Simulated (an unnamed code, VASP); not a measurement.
# Cross-check of C between VASP and the unnamed code, part 2 of 2

Wanted: the spread between two codes on one cell, functional and k mesh. The cell is taken from a series of runs on this material, whose earlier steps may have relaxed, scaled, displaced or heated it; both programs get it as it stands.

VASP 6.6.1 and the unnamed code.

So far: Set-up; VASP: zone-centre phonons, PBEsol, pair 1.

## 3. The unnamed code: zone-centre phonons, PBEsol, pair 1

Level of this step: the unnamed code beside VASP: Kohn-Sham DFT, plane waves, PBEsol (unnamed code).

The unnamed code runs on its PAW soft_1 files.

The same cell, functional and mesh now go to the unnamed code, which takes its cutoff from its data sets.

Input file input.yaml:

```yaml
crystal:
  lattice:
    - [2.458648963, 0.0, 0.0]
    - [-1.2293244815, 2.1931300347, 0.0]
    - [0.0, 0.0, 23.8]
  atoms:
    - { symbol: C, position: [0.3338412054, 0.6676824108, 0.4201680672] }
    - { symbol: C, position: [0.6661587946, 0.3323175892, 0.4201680672] }
  periodic: [true, true, false]
kpoints:
  mp_grid: { grid: [24, 24, 1] }
hamiltonian:
  xc: pbesol
  pseudopotentials: { kind: paw, paw: { folder: soft_1 }, xc_functional: pbe }
scf:
  occupations: { method: fixed }
output:
  eigenvalues: true
phonons:
  method: dfpt
```

On the command line:

```
$ dft run input.yaml --threads 4 --pin off --max-ram 16384MiB --backend cpu --events-out ev --progress --plain --runs-dir out
```

Numbers of over 12 decimals in the logs are rounded to 6 here.

Output:

```text
Warning: crystal.symmetry: narrowed to the stabiliser of the run's FFT grids — unitary ops 8 → 4. A phonons.method: dfpt run fills in the rows of the dynamical matrix that it does not solve by its symmetry operations, which is exact only for operations that map its FFT grids onto themselves: filled in by any other, the frequencies could depend on the order in which like atoms are typed, or, by more than the grids' own error, on where the crystal sits among the grids' points. Excluded: 4 operations. The run can therefore solve more perturbations, solve them on more k-points, or both, and cost more. [rest of the remark cut]
Engine: dft, aarch64-unknown-linux-gnu
Pseudopotentials: kind: paw
Pseudopotential: C, paw, valence charge 4, recommended cutoff 420 eV (normal), soft_1/C.paw
Functional definition: PBEsol
  exchange = pbesol_x
[... 15 lines left out ...]
SCF iter   2: F=—  HF=-493.389392 eV  |F-HF|=—  |Δ(HF+E_count)|=   9.50e-1  Δρ=1.62e-2  dr2=1.90e-1  ethr=3.10e-3  ⟨swp⟩=3.7  Hψ=4108  notcnv=0  defer=289
SCF iter   3: F=—  HF=-493.328505 eV  |F-HF|=—  |Δ(HF+E_count)|=   6.09e-2  Δρ=3.11e-3  dr2=3.93e-3  ethr=2.38e-3  ⟨swp⟩=3.4  Hψ=3002  notcnv=0  defer=299
SCF iter   4: F=—  HF=-493.328505 eV  |F-HF|=—  |Δ(HF+E_count)|=   7.28e-7  Δρ=1.63e-4  dr2=5.18e-5  ethr=4.91e-5  ⟨swp⟩=3.5  Hψ=3224  notcnv=0  defer=312
SCF iter   5: F=—  HF=-493.328495 eV  |F-HF|=—  |Δ(HF+E_count)|=   9.89e-6  Δρ=3.94e-5  dr2=8.63e-7  ethr=6.47e-7  ⟨swp⟩=3.2  Hψ=2460  notcnv=0  defer=312
SCF iter   6: F=—  HF=-493.328496 eV  |F-HF|=—  |Δ(HF+E_count)|=   1.43e-6  Δρ=6.62e-6  dr2=4.84e-8  ethr=1.08e-8  ⟨swp⟩=2.9  Hψ=2138  notcnv=0  defer=312
SCF iter   7: F=—  HF=-493.328496 eV  |F-HF|=—  |Δ(HF+E_count)|=   1.13e-8  Δρ=1.00e-6  dr2=1.04e-9  ethr=6.04e-10  ⟨swp⟩=3.1  Hψ=2199  notcnv=0  defer=312
SCF iter   8: F=-493.328496 eV  HF=-493.328496 eV  |F-HF|=3.25e-11  |Δ(HF+E_count)|=  3.95e-10  Δρ=2.27e-7  dr2=4.60e-11  ethr=1.25e-12  ⟨swp⟩=16.9  Hψ=14188  notcnv=0
SCF 1 converged in 8 iterations: F = -493.328496 eV  dr2 = 4.60e-11
  greatest PAW one-centre occupation: 0.664 electrons in one spin orbital (limit 2), on the C atom at site 1 (counted from 0), in its partial waves of l = 0
DFPT response loops at Γ: preconditioner auto → none (the input reference at scf.mixing.eps_inf says where Resta's filter doesn't serve); β = 0.50; Broyden in place of MSR1
SCF converged after 8 iterations
Free energy (F): -493.328496 eV
Harris-Foulkes:  -493.328496 eV  (|F-HF|=3.25e-11)
Internal energy: -493.328496 eV  (E = F + TS)
E sigma→0 (E₀):  -493.328496 eV
Fermi energy:    -4.583073 eV
--- Per-component energies (eV) ---
  E_band       = -107.388037
  E_kinetic    = 174.362471
  E_local      = -5987.635586  (includes V_loc(G=0)·N_el)
  E_nonlocal   = 46.643997
  E_hartree    = 2894.533736
  E_xc         = -92.421651
  E_vxc        = -114.196246  (∫ρ·V_xc dr)
  E_paw        = -192.176668  (= ΣΔE_a)
  E_vpaw       = -15.630359  (= ΣTr[D̂ρ^β])
  E_aug_tail   = 0.000032  (compensation charges beyond the density's cutoff)
  E_ewald      = 2663.322972
  E_core_change = 0.042201  (= ΣΔE_core)
  E_smearing   = -0.000000  (= −TS)
  E_closure    = -0.000000  (closes the sum)
  Σ components = -493.328496   (vs F -493.328496, Δ=0.00e0)
--- Band table (eV; the first three rows and the last of 157) ---
  k-point 0: bands = ["-23.6378", "-11.8460", "-7.5840", "-7.3064", "-0.9187 (-0.9190°)", "-0.1531 (-0.1726°)", "0.4960", "0.7711"]
  k-point 1: bands = ["-23.5989", "-11.7996", "-7.7593", "-7.3860", "-0.8661 (-0.8665°)", "-0.0996 (-0.1190°)", "0.5499", "0.8248"]
  k-point 2: bands = ["-23.4822", "-11.6608", "-8.2544", "-7.6090", "-0.7085 (-0.7088°)", "0.0610 (0.0418°)", "0.7117", "0.9860"]
  k-point 156: bands = ["-19.3020", "-14.9865", "-13.1953", "-6.9508", "-1.7771", "5.0732 (5.0731°)", "5.6822", "6.6713"]
  ° read free of the cell's end (the report's vacuum.weakly_bound_levels)
--- Phonons (Γ-DFPT): 3 representative perturbations + reference, on 157 of 576 k-points (Σ response iterations 15) ---
  ASR residual: 3.896e-4 → 0.000e0 eV/Å²; symmetrization residual: 1.697e-6 eV/Å²
  The last average, over the group as it would stand without the narrowing to the FFT grids, took up to 2.132e-14 eV/Å² of the zone centre's force constants
  ASR residual per site (eV/Å²): 3.90e-4 3.90e-4
  Γ frequencies (cm⁻¹): 0.00 0.00 0.00 878.46 1481.77 1498.59
  non-analytic LO–TO correction: not included (Born effective charges unavailable; polar crystals: no LO–TO splitting at Γ)
```

Wall time 19 s (4 threads of Arm Neoverse V1, shared host); peak memory 0.71 GiB.

The column dr2 measures how far the density is from self-consistency, as an energy; F and HF (Harris–Foulkes) agree once it is small.

## 4. Comparison

Known differences besides the potentials themselves: fixed occupations in the unnamed code, narrow Gaussian smearing in VASP; the unnamed code cuts the interaction across the vacuum, VASP repeats the sheet with a dipole correction (LDIPOL); the cutoff is 420 eV in the unnamed code and 600 eV in VASP; the unnamed code makes its cores anew for this functional, VASP keeps those of its PBE data sets. Total energies have different zeros and are not compared.

Compared:

| quantity | unnamed code | VASP | difference |
| --- | --- | --- | --- |
| optical mode 1 (cm⁻¹) | 878.5 | 876.2 | +0.26 % |
| optical mode 2 (cm⁻¹) | 1481.8 | 1485.6 | -0.26 % |
| optical mode 3 (cm⁻¹) | 1498.6 | 1502.0 | -0.23 % |

Modes are paired by rising frequency, not by their patterns, so a pair may set unlike modes beside each other; they are those without the splitting of longitudinal modes. Where the cell holds vacuum, a pressure given here is an average over it and none of the material.

## 5. VASP: zone-centre phonons, PBEsol, pair 2

Second derivatives magnify differences that forces hide, and they need a tight electronic threshold.

Input file INCAR:

```
SYSTEM = C
PREC = Accurate
ENCUT = 600
EDIFF = 1E-08
NELM = 120
ISMEAR = 0
SIGMA = 0.01
LREAL = .FALSE.
ALGO = Normal
GGA = PS
NBANDS = 10
LORBIT = 11
LWAVE = .FALSE.
LCHARG = .FALSE.
ISIF = 2
LDIPOL = .TRUE.
IDIPOL = 3
DIPOL = 0.5 0.5 0.42
LVHAR = .TRUE.
IBRION = 8
LASPH = .TRUE.
GGA_COMPAT = .FALSE.
EFERMI = MIDGAP
NELMDL = -8
KPAR = 2
```

Input file POSCAR:

```
C
1.0
    2.5569949214      0.0000000000      0.0000000000
   -1.2784974607      2.1292524609      0.0000000000
    0.0000000000      0.0000000000     23.8000000000
C
2
Direct
    0.3325771849      0.6651543698      0.4201680672
    0.6674228151      0.3348456302      0.4201680672
```

Input file KPOINTS:

```
Automatic mesh
0
Gamma
24 24 1
0 0 0
```

The projector-augmented-wave data sets are C (PBE family, release 64).

On the command line:

```
$ mpirun -np 2 vasp_std
```

Output:

```text
[banner, memory and clock lines left out]
running    2 mpi-ranks, on    1 nodes
[...]
[... a notice as in an earlier step ...]

 LDA part: xc-table for (Slater+PW92), standard interpolation
 POSCAR, INCAR and KPOINTS ok, starting setup
[...]
entering main loop
       N       E                     dE             d eps       ncg     rms          rms(c)
DAV:   1     0.639480830746E+02    0.63948E+02   -0.32940E+03  3140   0.628E+02
DAV:   2    -0.141389444884E+02   -0.78087E+02   -0.63497E+02  4524   0.118E+02
DAV:   3    -0.202107198914E+02   -0.60718E+01   -0.60674E+01  4278   0.480E+01
DAV:   4    -0.202804312176E+02   -0.69711E-01   -0.69689E-01  5126   0.581E+00
[...]
DAV:  23    -0.192066732572E+02   -0.10957E-06   -0.47037E-10  4130   0.118E-04    0.576E-05
DAV:  24    -0.192066733361E+02   -0.78962E-07   -0.81146E-10  3470   0.112E-04    0.772E-06
DAV:  25    -0.192066733408E+02   -0.47027E-08   -0.13272E-11  4064   0.232E-05
   1 F= -.19206673E+02 E0= -.19206673E+02  d E =0.000000E+00
[...]
RMM:  13    -0.117350649372E+00   -0.31696E-07   -0.43033E-09  7136   0.924E-05    0.437E-06
RMM:  14    -0.117350627877E+00    0.21494E-07   -0.34312E-08  7156   0.881E-05    0.269E-06
RMM:  15    -0.117350624840E+00    0.30371E-08   -0.73994E-08  7140   0.661E-05    0.817E-07
 first order change of Fermi-energy   0.17014E+00
 force on displaced ion       1 direction 2 :   0.000 -50.425   0.000
 Linear response progress:
  Degree of freedom:   3/  3
       N       E                     dE             d eps       ncg     rms          rms(c)
RMM:   1    -0.138703111468E+00   -0.13870E+00    0.82538E-03  7173   0.172E+00
RMM:   2    -0.138474596228E+00    0.22852E-03   -0.14685E-03  6081   0.249E-01    0.159E-01
RMM:   3    -0.138300325756E+00    0.17427E-03   -0.87102E-05  5359   0.672E-02    0.927E-02
RMM:   4    -0.138484721139E+00   -0.18440E-03   -0.14001E-04  6536   0.759E-02    0.881E-03
[...]
RMM:  18    -0.138785070573E+00   -0.20054E-06    0.12837E-09  6571   0.525E-05    0.364E-07
RMM:  19    -0.138785087315E+00   -0.16742E-07    0.10281E-08  6682   0.415E-05    0.154E-07
RMM:  20    -0.138785095489E+00   -0.81734E-08    0.69126E-09  6551   0.414E-05    0.643E-08
 first order change of Fermi-energy   0.10887E+00
 force on displaced ion       1 direction 3 :  -0.000  -0.000 -16.926
 Linear response finished
```

OUTCAR, selected parts (step 5):

```text
  Total       -4.2674399     -0.7243929     -0.0341176      0.0000000      0.0000000      0.0000000
  in kB      -52.7647661     -8.9567575     -0.4218474      0.0000000      0.0000000      0.0000000
  external PRESSURE =     -20.7144570 kB  Pullay stress =       0.0000000 kB

 POSITION                                       TOTAL-FORCE (eV/Angst)
 -----------------------------------------------------------------------------------
      0.00000      1.41628     10.00000         0.000000     -0.012922     -0.000000
      1.27850      0.71297     10.00000         0.000000      0.012922      0.000000
 -----------------------------------------------------------------------------------
    total drift:                               -0.000000     -0.000000      0.000001

[... 1 part as in an earlier step ...]

[... 1 further part left out ...]
```

## 6. The unnamed code: zone-centre phonons, PBEsol, pair 2

The same cell, functional and mesh now go to the unnamed code, which takes its cutoff from its data sets.

The cell is taken from a series of runs on this material, whose earlier steps may have relaxed, scaled, displaced or heated it; both programs get it as it stands.

input.yaml, the sections that differ from step 3:

```yaml
crystal:
  lattice:
    - [2.5569949214, 0.0, 0.0]
    - [-1.2784974607, 2.1292524609, 0.0]
    - [0.0, 0.0, 23.8]
  atoms:
    - { symbol: C, position: [0.3325771849, 0.6651543698, 0.4201680672] }
    - { symbol: C, position: [0.6674228151, 0.3348456302, 0.4201680672] }
  periodic: [true, true, false]
# kpoints, hamiltonian, scf, output, phonons: as in step 3
```

On the command line:

```
$ dft run input.yaml --threads 4 --pin off --max-ram 16384MiB --backend cpu --events-out ev --progress --plain --runs-dir out
```

Output:

```text
[...]
Crystal: 2 atoms, lattice volume = 129.579 Å³
Basis set: ecut = 420 eV, 2517 PW (Γ), exchange–correlation on 36×36×320 points (8 copies of the dense FFT grid, shifted against one another)
Bands: 8, of which v1, the nominal top of the filled ones, is band 4 counted from 1 (3 counted from 0)
Symmetry: 8 space group operations
[...]
E sigma→0 (E₀):  -493.291873 eV
Fermi energy:    -4.673960 eV
[...]
--- Band table (eV; the first three rows and the last of 157) ---
[...]
° read free of the cell's end (the report's vacuum.weakly_bound_levels)
[...]
ASR residual: 3.572e-4 → 0.000e0 eV/Å²; symmetrization residual: 4.042e-7 eV/Å²
[...]
ASR residual per site (eV/Å²): 3.57e-4 3.57e-4
  Γ frequencies (cm⁻¹): 0.00 0.00 0.00 877.68 1421.05 1507.67
[...]
[key lines of the parts left out:]
SCF converged after 8 iterations
Free energy (F): -493.291873 eV
```

Run time: 17 s. Hardware: 4 threads of Arm Neoverse V1, shared host; peak memory 0.71 GiB.

## 7. Comparison

Compared:

| quantity | unnamed code | VASP | difference |
| --- | --- | --- | --- |
| optical mode 1 (cm⁻¹) | 877.7 | 875.5 | +0.25 % |
| optical mode 2 (cm⁻¹) | 1421.0 | 1425.8 | -0.34 % |
| optical mode 3 (cm⁻¹) | 1507.7 | 1511.0 | -0.22 % |

Modes are paired by rising frequency, not by their patterns, so a pair may set unlike modes beside each other; they are those without the splitting of longitudinal modes. Where the cell holds vacuum, a pressure given here is an average over it and none of the material.

## 8. VASP: zone-centre phonons, PBEsol, pair 3

Second derivatives magnify differences that forces hide, and they need a tight electronic threshold.

INCAR is that of step 5.

Input file POSCAR:

```
C
1.0
    2.4586489630      0.0000000000      0.0000000000
   -1.2293244815      2.2144225593      0.0000000000
    0.0000000000      0.0000000000     23.8000000000
C
2
Direct
    0.3339243937      0.6678487874      0.4201680672
    0.6660756063      0.3321512126      0.4201680672
```

KPOINTS is that of step 5.

On the command line:

```
$ mpirun -np 2 vasp_std
```

Output:

```text
[... set-up lines as in an earlier step ...]
 entering main loop
       N       E                     dE             d eps       ncg     rms          rms(c)
DAV:   1     0.639045027551E+02    0.63905E+02   -0.32916E+03  3140   0.629E+02
DAV:   2    -0.136654578506E+02   -0.77570E+02   -0.62328E+02  4474   0.117E+02
DAV:   3    -0.202000102367E+02   -0.65346E+01   -0.64614E+01  4480   0.492E+01
DAV:   4    -0.202798562023E+02   -0.79846E-01   -0.79776E-01  4974   0.576E+00
[...]
DAV:  23    -0.192062058255E+02   -0.11228E-06   -0.55442E-10  4106   0.135E-04    0.624E-05
DAV:  24    -0.192062059017E+02   -0.76259E-07   -0.76650E-10  3520   0.114E-04    0.137E-05
DAV:  25    -0.192062059058E+02   -0.40868E-08   -0.10719E-11  4076   0.212E-05
   1 F= -.19206206E+02 E0= -.19206206E+02  d E =0.000000E+00
 Linear response reoptimize wavefunctions to high precision
DAV:   1    -0.192062059090E+02   -0.31687E-08   -0.12494E-11  3282   0.270E-05
DAV:   2    -0.192062059090E+02    0.12278E-10    0.43590E-12  4774   0.144E-06
 Linear response DOF=           3
 Linear response progress:
[...]
RMM:  14    -0.116263230248E+00   -0.19914E-07    0.20405E-08  7187   0.721E-05    0.273E-06
RMM:  15    -0.116263240329E+00   -0.10081E-07    0.45493E-08  7132   0.832E-05    0.942E-07
RMM:  16    -0.116263238472E+00    0.18571E-08    0.39665E-08  7071   0.660E-05    0.575E-07
 first order change of Fermi-energy  -0.16106E+00
 force on displaced ion       1 direction 2 :   0.000 -46.411   0.000
 Linear response progress:
  Degree of freedom:   3/  3
       N       E                     dE             d eps       ncg     rms          rms(c)
RMM:   1    -0.138706761187E+00   -0.13871E+00    0.82531E-03  7170   0.172E+00
RMM:   2    -0.138477380157E+00    0.22938E-03   -0.14580E-03  6099   0.249E-01    0.159E-01
RMM:   3    -0.138302645200E+00    0.17473E-03   -0.86408E-05  5378   0.670E-02    0.927E-02
RMM:   4    -0.138486811754E+00   -0.18417E-03   -0.13996E-04  6546   0.758E-02    0.881E-03
[...]
RMM:  18    -0.138787256929E+00   -0.19745E-06   -0.63113E-08  6578   0.919E-05    0.377E-07
RMM:  19    -0.138787276257E+00   -0.19328E-07   -0.28389E-08  6693   0.814E-05    0.171E-07
RMM:  20    -0.138787282692E+00   -0.64353E-08    0.29748E-08  6595   0.813E-05    0.863E-08
 first order change of Fermi-energy   0.10885E+00
 force on displaced ion       1 direction 3 :   0.000   0.000 -16.928
 Linear response finished
```

OUTCAR, selected parts (step 8):

```text
  Total       -0.6874357     -4.3003856     -0.0341100      0.0000000      0.0000000      0.0000000
  in kB       -8.4997991    -53.1721235     -0.4217527      0.0000000      0.0000000      0.0000000
  external PRESSURE =     -20.6978918 kB  Pullay stress =       0.0000000 kB

 POSITION                                       TOTAL-FORCE (eV/Angst)
 -----------------------------------------------------------------------------------
      0.00000      1.47890     10.00000         0.000000      0.013009      0.000000
      1.22932      0.73552     10.00000        -0.000000     -0.013009      0.000000
 -----------------------------------------------------------------------------------
    total drift:                               -0.000000     -0.000000      0.000001

[... 1 part as in an earlier step ...]

[... 1 further part left out ...]
```

## 9. The unnamed code: zone-centre phonons, PBEsol, pair 3

The same cell, functional and mesh now go to the unnamed code, which takes its cutoff from its data sets.

The cell is taken from a series of runs on this material, whose earlier steps may have relaxed, scaled, displaced or heated it; both programs get it as it stands.

input.yaml, the sections that differ from step 6:

```yaml
crystal:
  lattice:
    - [2.458648963, 0.0, 0.0]
    - [-1.2293244815, 2.2144225593, 0.0]
    - [0.0, 0.0, 23.8]
  atoms:
    - { symbol: C, position: [0.3339243937, 0.6678487874, 0.4201680672] }
    - { symbol: C, position: [0.6660756063, 0.3321512126, 0.4201680672] }
  periodic: [true, true, false]
# kpoints, hamiltonian, scf, output, phonons: as in step 6
```

On the command line:

```
$ dft run input.yaml --threads 4 --pin off --max-ram 16384MiB --backend cpu --events-out ev --progress --plain --runs-dir out
```

Output:

```text
[...]
Crystal: 2 atoms, lattice volume = 129.579 Å³
Basis set: ecut = 420 eV, 2525 PW (Γ), exchange–correlation on 36×36×320 points (8 copies of the dense FFT grid, shifted against one another)
Bands: 8, of which v1, the nominal top of the filled ones, is band 4 counted from 1 (3 counted from 0)
Symmetry: 8 space group operations
[...]
E sigma→0 (E₀):  -493.291405 eV
Fermi energy:    -4.672568 eV
[...]
--- Band table (eV; the first three rows and the last of 157) ---
[...]
° read free of the cell's end (the report's vacuum.weakly_bound_levels)
[...]
ASR residual: 4.406e-4 → 0.000e0 eV/Å²; symmetrization residual: 7.238e-7 eV/Å²
[...]
ASR residual per site (eV/Å²): 4.41e-4 4.41e-4
  Γ frequencies (cm⁻¹): 0.00 0.00 0.00 877.75 1445.32 1485.54
[...]
[key lines of the parts left out:]
SCF converged after 8 iterations
Free energy (F): -493.291405 eV
```

Elapsed: 18 s, on 4 threads of Arm Neoverse V1, shared host; peak memory 0.71 GiB.

## 10. Differences

Both answers:

| quantity | unnamed code | VASP | difference |
| --- | --- | --- | --- |
| optical mode 1 (cm⁻¹) | 877.8 | 875.5 | +0.26 % |
| optical mode 2 (cm⁻¹) | 1445.3 | 1449.7 | -0.30 % |
| optical mode 3 (cm⁻¹) | 1485.5 | 1489.3 | -0.25 % |

Modes are paired by rising frequency, not by their patterns, so a pair may set unlike modes beside each other; they are those without the splitting of longitudinal modes. Where the cell holds vacuum, a pressure given here is an average over it and none of the material.

## 11. Outcome

```yaml
r_m_s_difference_of_the_optical_zone_centre_modes_each_program_s_sorted_by_frequency_zone_centre_phonons_pbesol_pair_1: 3.2 cm⁻¹
r_m_s_difference_of_the_optical_zone_centre_modes_each_program_s_sorted_by_frequency_zone_centre_phonons_pbesol_pair_2: 3.6 cm⁻¹
r_m_s_difference_of_the_optical_zone_centre_modes_each_program_s_sorted_by_frequency_zone_centre_phonons_pbesol_pair_3: 3.6 cm⁻¹
```

In words: The r.m.s. difference of the optical zone-centre modes, each program's sorted by frequency is 3.2 cm⁻¹ (zone-centre phonons, PBEsol, pair 1). 1 further pair of this series is not shown here. Such differences can come from data sets, numerical settings and the points named under the comparisons, not from the functional's error against experiment.

## Rerun: the dipole correction in a response run

The input of VASP's phonon run in step 8 combines linear response (IBRION = 8) with the dipole correction (LDIPOL). VASP doesn't warn of that, but in this version the combination can spoil the modes that move atoms along the normal.

The rerun leaves the dipole correction out. Changes to INCAR:

```diff
-LDIPOL = .TRUE.
-IDIPOL = 3
-DIPOL = 0.5 0.5 0.42
-LVHAR = .TRUE.
-KPAR = 2
+KPAR = 8
```

KPAR shares the k points among the ranks. Before and after:

| run | LDIPOL |
| --- | --- |
| first run | on |
| rerun | off |
| finite displacements | on |

The modes in cm⁻¹, with imaginary ones negative and each column sorted, so that a row need not be the same vibration throughout:

| no. | first run | rerun | finite displacements | unnamed code, unchanged |
| --- | --- | --- | --- | --- |
| 1 | 0.0 | 0.0 | 0.0 | 0.0 |
| 2 | 0.0 | 0.0 | 0.0 | 0.0 |
| 3 | 0.0 | 0.0 | 0.0 | 0.0 |
| 4 | 875.5 | 875.5 | 875.6 | 877.8 |
| 5 | 1449.7 | 1449.7 | 1449.6 | 1445.3 |
| 6 | 1489.3 | 1489.3 | 1490.9 | 1485.5 |

Finite displacements (IBRION = 6) are an independent check, and do work with the dipole correction. Row by row, the rerun and that check differ by at most 1.7 cm⁻¹. Differences are taken before rounding. The first run was on 2 MPI ranks of AMD EPYC 7R43 (Zen 3), shared host. The new runs used another build of VASP 6.6.1, on 8 MPI ranks of AMD EPYC (Zen 4) in a virtual machine, shared host.

Other runs of this study shared this setting, and were rerun too (modes are numbered from the lowest):

| run | quantity | first | rerun |
| --- | --- | --- | --- |
| PBEsol phonon run, first cell vector 2.459 Å | mode 4 (cm⁻¹) | 876.2 | 876.2 |
|  | mode 5 (cm⁻¹) | 1485.6 | 1485.6 |
| PBEsol phonon run, first cell vector 2.557 Å (step 5) | mode 4 (cm⁻¹) | 875.5 | 875.5 |
|  | mode 5 (cm⁻¹) | 1425.8 | 1425.8 |

Row by row, the first run and the rerun differ by at most 0.1 cm⁻¹. Row by row, the rerun and the unnamed code differ by at most 4.4 cm⁻¹. The other numbers above are still those of the first settings.

[Lines on the potential files, build, host, timing and source positions are cut from VASP's logs without a mark.]

[Logs are printed without paths, hosts, clocks, repeated set-up lines and the standing remarks that a program may print on its own settings, such as how far it seeks lower states.]

[Hosts, paths, dates, database ids (printed as entryN), source tags and the programs' standing remarks are cut or masked in the printed files.]

[VASP runs that did not converge can be left out without a line of their own.]
